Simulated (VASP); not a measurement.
# Si2GeP3 (P4/mmm) in VASP: notebook, part 2 of 2

VASP 6.6.1. The steps go on from the part before.

## (5) Relaxation of cell and atoms, PBE

This run uses another cell than the first one, of 17.47 Å³/atom, 1.118 times its volume.

The input, INCAR:

```
SYSTEM = Si2GeP3
ALGO = Normal ; EDIFF = 1E-6
EDIFFG = -0.04 ; ENCUT = 600
GGA = PE ; IBRION = 2
ISIF = 3 ; ISMEAR = 0
LASPH = .True. ; LCHARG = .False.
LREAL = .False. ; LWAVE = .False.
NELM = 80 ; NSW = 90
PREC = Accurate ; SIGMA = 0.1
```

The input, KPOINTS:

```
k-points
0
Gamma
  6 6 2
  0 0 0
```

The input, POSCAR:

```
Si2GeP3
1.0
    3.2591567000      0.0000000000      0.0000000000
    0.0000000000      3.2591567000      0.0000000000
    0.0000000000      0.0000000000      9.8675378700
Si Ge P
2 1 3
Direct
    0.5000000000      0.5000000000      0.3248246900
    0.5000000000      0.5000000000      0.6751753100
    0.5000000000      0.5000000000      0.0000000000
    0.0000000000      0.0000000000      0.8390681100
    0.0000000000      0.0000000000      0.1609318900
    0.0000000000      0.0000000000      0.5000000000
```

Potentials or basis: VASP PAW PBE potentials, release 64 (Si, Ge_d, P).

On the command line:

```
$ cat potpaw_PBE.64/Si/POTCAR potpaw_PBE.64/Ge_d/POTCAR potpaw_PBE.64/P/POTCAR > POTCAR
$ mpirun -np 1 vasp_std > vasp.out
```

OUTCAR:

```text
SYSTEM = Si2GeP3
   EDIFF = 1E-6
   EDIFFG = -0.04
   ENCUT = 600
   GGA = PE
   IBRION = 2
   ISIF = 3
   ISMEAR = 0
   LASPH = .True.
   LREAL = .False.
   NELM = 80
   NSW = 90
   PREC = Accurate

 ion  position               nearest neighbor table
   1  0.500  0.500  0.325-   5 2.82   5 2.82   5 2.82   5 2.82   6 2.88   6 2.88   6 2.88   6 2.88

   2  0.500  0.500  0.675-   4 2.82   4 2.82   4 2.82   4 2.82   6 2.88   6 2.88   6 2.88   6 2.88

   3  0.500  0.500  0.000-   4 2.80   5 2.80   4 2.80   5 2.80   4 2.80   5 2.80   4 2.80   5 2.80

   4  0.000  0.000  0.839-   3 2.80   3 2.80   3 2.80   3 2.80   2 2.82   2 2.82   2 2.82   2 2.82

   5  0.000  0.000  0.161-   3 2.80   3 2.80   3 2.80   3 2.80   1 2.82   1 2.82   1 2.82   1 2.82

   6  0.000  0.000  0.500-   1 2.88   2 2.88   1 2.88   2 2.88   1 2.88   2 2.88   1 2.88   2 2.88

  LATTYP: Found a simple tetragonal cell.
 ALAT       =     3.2591567000
 C/A-ratio  =     3.0276352990

  Lattice vectors:

 A1 = (   3.2591567000,   0.0000000000,   0.0000000000)
 A2 = (   0.0000000000,   3.2591567000,   0.0000000000)
 A3 = (   0.0000000000,   0.0000000000,   9.8675378700)

Analysis of symmetry for initial positions (statically):
=====================================================================
 Subroutine PRICEL returns:
 Original cell was already a primitive cell.

 Routine SETGRP: Setting up the symmetry group for a
 simple tetragonal supercell.

 Subroutine GETGRP returns: Found 16 space group operations
 (whereof 16 operations were pure point group operations)
 out of a pool of 16 trial point group operations.

[... 155 lines left out ...]
   NGX = 13   NGY = 13   NGZ = 39

--------------------------------------- Ionic step        1  -------------------------------------------

 number of electron      37.0000008 magnetization

 Free energy of the ion-electron system (eV)
  ---------------------------------------------------
  ext. energy  EPLUGINS =         0.00000000
  ---------------------------------------------------
  free energy    TOTEN  =       -27.82623497 eV

  energy without entropy =      -27.81247725  energy(sigma->0) =      -27.81935611

------------------------ aborting loop because EDIFF is reached ----------------------------------------

  FORCE on cell =-STRESS in cart. coord.  units (eV):
  Direction    XX          YY          ZZ          XY          YZ          ZX
  --------------------------------------------------------------------------------------
  -------------------------------------------------------------------------------------
  Total       -5.7982059     -5.7982059     -5.2348399      0.0000000     -0.0000000      0.0000000
  in kB      -88.6308529    -88.6308529    -80.0192907      0.0000000     -0.0000000      0.0000000
  external PRESSURE =     -85.7603322 kB  Pullay stress =       0.0000000 kB
[... 27 lines left out ...]
--------------------------------------- Ionic step        2  -------------------------------------------

 number of electron      36.9999991 magnetization

------------------------ aborting loop EDIFF was not reached (unconverged)  ----------------------------

  FORCE on cell =-STRESS in cart. coord.  units (eV):
  Direction    XX          YY          ZZ          XY          YZ          ZX
  --------------------------------------------------------------------------------------
  -------------------------------------------------------------------------------------
  Total        0.4110245      0.4110245      1.4780165      0.0000000     -0.0000000     -0.0000000
  in kB        7.2160994      7.2160994     25.9486119      0.0000000     -0.0000000     -0.0000000
  external PRESSURE =      13.4602703 kB  Pullay stress =       0.0000000 kB
[... 61 lines left out ...]
  FREE ENERGIE OF THE ION-ELECTRON SYSTEM (eV)
  ---------------------------------------------------
  free  energy   TOTEN  =       -28.2750058419 eV

  energy  without entropy=      -28.2649695574  energy(sigma->0) =      -28.26998770

[... ionic steps 4 to 8 ...]

--------------------------------------- Ionic step        9  -------------------------------------------

 number of electron      36.9999991 magnetization

------------------------ aborting loop because EDIFF is reached ----------------------------------------
[... 75 lines left out ...]
--------------------------------------- Ionic step       11  -------------------------------------------

 number of electron      36.9999993 magnetization

 Free energy of the ion-electron system (eV)
  ---------------------------------------------------
  ext. energy  EPLUGINS =         0.00000000
  ---------------------------------------------------
  free energy    TOTEN  =       -28.76161551 eV

  energy without entropy =      -28.75007005  energy(sigma->0) =      -28.75584278

 E-fermi :   8.9311     XC(G=0): -11.2368

 val. band max:        8.9288159250   @ k =   0.5000   0.0000   0.5000
 cond. band min:       9.0268193663   @ k =   0.0000   0.0000   0.0000
 fundamental gap:      0.0980034413
 Fermi energy:         8.9310929555

 k-point     1 :       0.0000    0.0000    0.0000
  band No.  band energies     occupation
      1     -15.8569      2.00000
      2     -15.8502      2.00000
      3     -15.8198      2.00000
      4     -15.8198      2.00000
      5     -15.7947      2.00000
      6      -6.2840      2.00000
[... 522 lines left out ...]
  FREE ENERGIE OF THE ION-ELECTRON SYSTEM (eV)
  ---------------------------------------------------
  free  energy   TOTEN  =       -28.7616155130 eV

  energy  without entropy=      -28.7500700485  energy(sigma->0) =      -28.75584278

 reached required accuracy - stopping structural energy minimisation
```

OSZICAR:

```text
N       E                     dE             d eps       ncg     rms          rms(c)
DAV:   1     0.262793278355E+03    0.26279E+03   -0.17777E+04  1048   0.276E+03
DAV:   2     0.104814542823E+02   -0.25231E+03   -0.24603E+03   936   0.639E+02
DAV:   3    -0.262579523409E+02   -0.36739E+02   -0.35693E+02  1112   0.138E+02
DAV:   4    -0.279357919172E+02   -0.16778E+01   -0.16581E+01  1076   0.298E+01
[... 249 lines left out ...]
DAV:   2    -0.287676415565E+02    0.87017E-02   -0.44383E-02  1126   0.163E+00    0.512E-01
DAV:   3    -0.287621918234E+02    0.54497E-02   -0.52126E-03  1244   0.608E-01    0.180E-01
DAV:   4    -0.287616182626E+02    0.57356E-03   -0.12544E-03  1320   0.297E-01    0.380E-02
DAV:   5    -0.287616161977E+02    0.20649E-05   -0.85117E-05   974   0.677E-02    0.196E-02
DAV:   6    -0.287616155130E+02    0.68468E-06   -0.78049E-06  1136   0.230E-02
  11 F= -.28761616E+02 E0= -.28755843E+02  d E =-.122520E-01
```

Wall time 24 min (1 thread of Oxide Virtual Turin-like, shared host); peak memory 0.25 GiB.

What came out:

```yaml
Free_energy: -28.7616 eV
Relaxed_volume: 15.51 Å³/atom
Relaxed_cell: a = 3.149 Å, b = 3.149 Å, c = 9.383 Å, α = 90.00°, β = 90.00°, γ = 90.00°
Space_group_after_relaxing_to_0.05_Å: P4/mmm (No. 123)
Energy_gained_by_relaxing: 155.9 meV/atom
Ionic_steps: 11
Pressure_after_relaxing: 0.0 GPa
Largest_force_after_relaxing: 0.032 eV/Å
```

Forces on the atoms (eV/Å):
```
Si   0.000  0.000 -0.022
Si   0.000  0.000  0.022
Ge   0.000  0.000  0.000
P    0.000  0.000  0.032
P    0.000  0.000 -0.032
P    0.000  0.000  0.000
```

Step by step:
| step | energy change (eV) | largest force (eV/Å) | pressure (GPa) | volume (Å³) |
| --- | --- | --- | --- | --- |
| 1 | 0.0000 | 0.7419 | -8.58 | 104.81 |
| 2 | -0.4487 | 1.0202 | 1.35 | 91.26 |
| 3 | -0.4488 | 1.0798 | 0.87 | 91.56 |
| 4 | -0.5630 | 1.0039 | 0.85 | 91.02 |
| 5 | -0.7922 | 0.5008 | 2.88 | 89.40 |
| 6 | -0.4073 | 1.1297 | 12.26 | 86.21 |
| 7 | -0.8461 | 0.2311 | 4.46 | 88.72 |
| 8 | -0.9224 | 0.0715 | 0.06 | 92.83 |
| 9 | -0.9231 | 0.0621 | -0.44 | 93.36 |
| 10 | -0.9298 | 0.0572 | -0.30 | 93.25 |
| 11 | -0.9354 | 0.0322 | 0.01 | 93.03 |

Final structure:
```yaml
crystal:
  lattice:
    - [3.14891, 0.00000, 0.00000]
    - [0.00000, 3.14891, 0.00000]
    - [0.00000, 0.00000, 9.38264]
  atoms:
    - { symbol: Si, position: [0.50000, 0.50000, 0.32689] }
    - { symbol: Si, position: [0.50000, 0.50000, 0.67311] }
    - { symbol: Ge, position: [0.50000, 0.50000, 0.00000] }
    - { symbol: P, position: [0.00000, 0.00000, 0.79548] }
    - { symbol: P, position: [0.00000, 0.00000, 0.20452] }
    - { symbol: P, position: [0.00000, 0.00000, 0.50000] }
```

Caveat: the bands computed are all filled at some k points, so no gap is given.

## (6) Relaxation of cell and atoms, PBE

The input, INCAR:

```
SYSTEM = Si2GeP3
PREC = Accurate
ENCUT = 600
EDIFF = 1E-7
ISMEAR = 0
SIGMA = 0.1
LREAL = .False.
LASPH = .True.
NELM = 100
ALGO = Normal
ISIF = 3
LWAVE = .False.
LCHARG = .False.
GGA = PE
IBRION = 2
NSW = 100
EDIFFG = -0.01
```

The input, KPOINTS:

```
Automatic mesh
0
Gamma
  12 12 4
  0 0 0
```

The input, POSCAR:

```
Si2GeP3
1.0
    3.2074579274      0.0000000000      0.0000000000
    0.0000000000      3.2074579274      0.0000000000
    0.0000000000      0.0000000000      9.1091456802
Si Ge P
2 1 3
Direct
    0.5000000000      0.5000000000      0.3222316725
    0.5000000000      0.5000000000      0.6777683275
    0.5000000000      0.5000000000      0.0000000000
    0.0000000000      0.0000000000      0.7938897118
    0.0000000000      0.0000000000      0.2061102882
    0.0000000000      0.0000000000      0.5000000000
```

Potentials or basis: VASP PAW PBE potentials, release 64 (Si, Ge_d, P).

On the command line:

```
$ cat potpaw_PBE.64/Si/POTCAR potpaw_PBE.64/Ge_d/POTCAR potpaw_PBE.64/P/POTCAR > POTCAR
$ mpirun -np 1 vasp_std > vasp.out
```

OUTCAR:

```text
SYSTEM = Si2GeP3
   PREC = Accurate
   ENCUT = 600
   EDIFF = 1E-7
   ISMEAR = 0
   LREAL = .False.
   LASPH = .True.
   NELM = 100
   ISIF = 3
   GGA = PE
   IBRION = 2
   NSW = 100
   EDIFFG = -0.01

 ion  position               nearest neighbor table
   1  0.500  0.500  0.322-   5 2.50   5 2.50   5 2.50   5 2.50   6 2.79   6 2.79   6 2.79   6 2.79
                             3 2.94
   2  0.500  0.500  0.678-   4 2.50   4 2.50   4 2.50   4 2.50   6 2.79   6 2.79   6 2.79   6 2.79
                             3 2.94
   3  0.500  0.500  0.000-   1 2.94   2 2.94
   4  0.000  0.000  0.794-   2 2.50   2 2.50   2 2.50   2 2.50   6 2.68
   5  0.000  0.000  0.206-   1 2.50   1 2.50   1 2.50   1 2.50   6 2.68
   6  0.000  0.000  0.500-   4 2.68   5 2.68   1 2.79   2 2.79   1 2.79   2 2.79   1 2.79   2 2.79
                             1 2.79   2 2.79

  LATTYP: Found a simple tetragonal cell.
 ALAT       =     3.2074579274
 C/A-ratio  =     2.8399891398

  Lattice vectors:

 A1 = (   3.2074579274,   0.0000000000,   0.0000000000)
 A2 = (   0.0000000000,   3.2074579274,   0.0000000000)
 A3 = (   0.0000000000,   0.0000000000,   9.1091456802)

Analysis of symmetry for initial positions (statically):
=====================================================================
 Subroutine PRICEL returns:
 Original cell was already a primitive cell.

[... 296 lines left out ...]

[... ionic steps 4 to 7 ...]

--------------------------------------- Ionic step        8  -------------------------------------------

 number of electron      37.0000010 magnetization

------------------------ aborting loop because EDIFF is reached ----------------------------------------
[... 75 lines left out ...]
--------------------------------------- Ionic step       10  -------------------------------------------

 number of electron      37.0000009 magnetization

 Free energy of the ion-electron system (eV)
  ---------------------------------------------------
  ext. energy  EPLUGINS =         0.00000000
  ---------------------------------------------------
  free energy    TOTEN  =       -28.63315379 eV

  energy without entropy =      -28.61950866  energy(sigma->0) =      -28.62633122

 E-fermi :   8.9348     XC(G=0): -11.2164

 val. band max:        8.9253722578   @ k =   0.3333   0.0000   0.2500
 cond. band min:       8.9373951296   @ k =   0.5000   0.4167   0.0000
 fundamental gap:      0.0120228718
 Fermi energy:         8.9348227866

 k-point     1 :       0.0000    0.0000    0.0000
  band No.  band energies     occupation
      1     -16.0011      2.00000
      2     -15.9954      2.00000
      3     -15.9670      2.00000
      4     -15.9670      2.00000
      5     -15.9453      2.00000
      6      -6.3102      2.00000
[... 589 lines left out ...]
     21       8.3642      2.00000
     22       9.5231      0.00000

 [... further k-points ...]

------------------------ aborting loop because EDIFF is reached ----------------------------------------

  FORCE on cell =-STRESS in cart. coord.  units (eV):
  Direction    XX          YY          ZZ          XY          YZ          ZX
  --------------------------------------------------------------------------------------
  -------------------------------------------------------------------------------------
  Total       -0.0019182     -0.0019182      0.0001391      0.0000000      0.0000000      0.0000000
  in kB       -0.0329102     -0.0329102      0.0023861      0.0000000      0.0000000      0.0000000
  external PRESSURE =      -0.0211447 kB  Pullay stress =       0.0000000 kB
[... 21 lines left out ...]
  FREE ENERGIE OF THE ION-ELECTRON SYSTEM (eV)
  ---------------------------------------------------
  free  energy   TOTEN  =       -28.6331537861 eV

  energy  without entropy=      -28.6195086636  energy(sigma->0) =      -28.62633122

 reached required accuracy - stopping structural energy minimisation
```

Wall time 23 min (1 thread of Oxide Virtual Turin-like, shared host); peak memory 0.37 GiB.

Results:

```yaml
Free_energy: -28.6332 eV
Relaxed_volume: 15.56 Å³/atom
Relaxed_cell: a = 3.183 Å, b = 3.183 Å, c = 9.216 Å, α = 90.00°, β = 90.00°, γ = 90.00°
Space_group_after_relaxing_to_0.05_Å: P4/mmm (No. 123)
Energy_gained_by_relaxing: 0.7 meV/atom
Ionic_steps: 10
Pressure_after_relaxing: 0.0 GPa
Largest_force_after_relaxing: 0.010 eV/Å
```

Forces on the atoms (eV/Å):
```
Si   0.000  0.000  0.010
Si   0.000  0.000 -0.010
Ge   0.000  0.000  0.000
P    0.000  0.000 -0.006
P    0.000  0.000  0.006
P    0.000  0.000  0.000
```

Step by step:
```
step  energy change (eV)  largest force (eV/Å)  pressure (GPa)  volume (Å³)
   1              0.0000                0.0289           -0.27        93.71
   2             -0.0007                0.0379            0.05        93.36
   3             -0.0008                0.0427            0.22        93.19
   4             -0.0015                0.0408            0.21        93.19
   5             -0.0036                0.0342            0.19        93.19
   6             -0.0007                0.0467            0.19        93.18
   7             -0.0042                0.0196            0.20        93.19
   8             -0.0042                0.0145           -0.19        93.57
   9             -0.0043                0.0121           -0.02        93.39
  10             -0.0044                0.0099            0.00        93.39
```

Final structure:
```yaml
crystal:
  lattice:
    - [3.18320, 0.00000, 0.00000]
    - [0.00000, 3.18320, 0.00000]
    - [0.00000, 0.00000, 9.21621]
  atoms:
    - { symbol: Si, position: [0.50000, 0.50000, 0.32419] }
    - { symbol: Si, position: [0.50000, 0.50000, 0.67581] }
    - { symbol: Ge, position: [0.50000, 0.50000, 0.00000] }
    - { symbol: P, position: [0.00000, 0.00000, 0.79369] }
    - { symbol: P, position: [0.00000, 0.00000, 0.20631] }
    - { symbol: P, position: [0.00000, 0.00000, 0.50000] }
```

Caveat: the bands computed are all filled at some k points, so no gap is given.

## (7) Summary

| task | cell | k mesh | cutoff (eV) | gap on the mesh (eV) | pressure (GPa) | relaxed volume (Å³/atom) | largest force (eV/Å) |
| --- | --- | --- | --- | --- | --- | --- | --- |
| single point | a = 3.207, b = 3.207, c = 9.109 Å, 6 atoms | 6 × 6 × 2 | 520 | none | -0.1 | - | 0.03 |
| single point | a = 3.259, b = 3.259, c = 9.868 Å, 6 atoms | 6 × 6 × 2 | 520 | none | -9.4 | - | 0.74 |
| single point | a = 3.184, b = 3.184, c = 9.215 Å, 6 atoms | 12 × 12 × 4 | 520 | none | -0.1 | - | 0.01 |
| relaxation of cell and atoms | relaxed from a = 3.259, b = 3.259, c = 9.868 Å, 6 atoms | 6 × 6 × 2 | 600 | - | 0.0 | 15.51 | 0.03 |
| relaxation of cell and atoms | relaxed from a = 3.207, b = 3.207, c = 9.109 Å, 6 atoms | 12 × 12 × 4 | 600 | - | 0.0 | 15.56 | 0.01 |

Alike in all rows: level PBE; potentials or basis VASP PAW PBE potentials, release 64 (Si, Ge_d, P); no spin polarisation; smearing gaussian 0.1 eV.

Caveats: the bands computed are all filled at some k points, so no gap is given (some runs).

Total energies depend on the potentials used, so only differences within one code and one set of settings carry meaning.

Follow-up:

The output of some of the VASP runs behind these results holds a warning:

```
Your highest band is occupied at some k-points! Unless you are
performing a calculation for an insulator or semiconductor, without
unoccupied bands, you have included TOO FEW BANDS!! Please increase
the parameter NBANDS in file INCAR to ensure that the highest band
is unoccupied at all k-points. It is always recommended to include
a few unoccupied bands to accelerate the convergence of
molecular-dynamics runs (even for insulators or semiconductors),
since the presence of unoccupied bands improves wavefunction
prediction and helps to suppress 'band-crossings'.
```

With so few bands the highest one wasn't always empty. A run without an empty band can't tell whether further states should be occupied, and if they should, its results are off.

Each run in the table below was done again with the change shown and all else as before. The warning no longer appears. No other runs are compared here.

| run | change | quantity | first run | second run |
| --- | --- | --- | --- | --- |
| Si2GeP3, PBE, 6×6×2 mesh | NBANDS default → 31 | relaxed volume per atom (Å³) | 15.51 | 15.47 |
| Si2GeP3, PBE, 12×12×4 mesh | NBANDS default → 31 | energy per atom, σ → 0 (eV) | -4.7711 | -4.7711 |

The values in the table hardly move, which could only be known by checking.

All runs used VASP 6.6.1, the later ones in a build with local bug fixes. The second runs took 14 min to 16 min each on one core of an Intel Xeon, on a shared host.
